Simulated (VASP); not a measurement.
Crystal: ZrS.

```
CELL_PARAMETERS angstrom
0.00000 2.62500 2.62500
2.62500 0.00000 2.62500
2.62500 2.62500 0.00000
ATOMIC_POSITIONS crystal
Zr 0.00000 0.00000 0.00000
S 0.50000 0.50000 0.50000
```

| Quantity | Value |
| --- | --- |
| Program | VASP 6.6.1 |
| Task | relaxation of cell and atoms |
| Functional | r2SCAN |
| Potentials or basis | VASP PAW PBE potentials, release 64 (Zr_sv, S) |
| Cutoff | 600 eV |
| k mesh | 2 × 2 × 2 |
| Occupations | gaussian, width 0.1 eV |
| Spin | no spin polarisation |

At the start: pressure -3.7 GPa; volume 18.09 Å³/atom.

Q: How do energy, volume and symmetry change on relaxing?

A: Over 3 steps the energy falls by 5.3 meV/atom and the volume is 17.64 Å³/atom (-2.5 %); space group Fm-3m (No. 225, to 0.05 Å).

Step by step:
```
step  energy change (eV)  largest force (eV/Å)  pressure (GPa)  volume (Å³)
   1              0.0000                0.0000           -3.74        36.18
   2              0.0134                0.0000            6.29        34.01
   3             -0.0107                0.0000           -0.03        35.29
```

Final structure:
```yaml
crystal:
  lattice:
    - [0.00000, 2.60338, 2.60338]
    - [2.60338, 0.00000, 2.60338]
    - [2.60338, 2.60338, 0.00000]
  atoms:
    - { symbol: Zr, position: [0.00000, 0.00000, 0.00000] }
    - { symbol: S, position: [0.50000, 0.50000, 0.50000] }
```

Caveat: the k points lie up to 1.05 Å⁻¹ apart in the final cell; the PAW data sets were made with another functional, which shifts forces and pressure a little.

The r2SCAN cell relaxation behind this (2 atoms in its input) took 1.8 min of wall time on one MPI rank of Intel Xeon 8259CL. The command was `mpirun -np 1 vasp_std > vasp.out`. The host was shared, so the time is rough.

Follow-up:

There is a warning in the output of the VASP run above:

```
Your highest band is occupied at some k-points! Unless you are
performing a calculation for an insulator or semiconductor, without
unoccupied bands, you have included TOO FEW BANDS!! Please increase
the parameter NBANDS in file INCAR to ensure that the highest band
is unoccupied at all k-points. It is always recommended to include
a few unoccupied bands to accelerate the convergence of
molecular-dynamics runs (even for insulators or semiconductors),
since the presence of unoccupied bands improves wavefunction
prediction and helps to suppress 'band-crossings'.
```

With 13 bands the highest one wasn't always empty. A run without an empty band can't tell whether further states should be occupied, and if they should, its results are off.

So the calculation was run again with this line in the INCAR, all else as before:

```
NBANDS = 19
```

The warning no longer appears.

|  | first run | second run |
| --- | --- | --- |
| relaxed volume per atom (Å³) | 17.64 | 17.64 |

Here the values hardly move, which could only be known by checking.

Both runs used VASP 6.6.1, the later one in a build with local bug fixes. The second took 47 s on one core of an Intel Xeon 6975P-C, on a shared host.
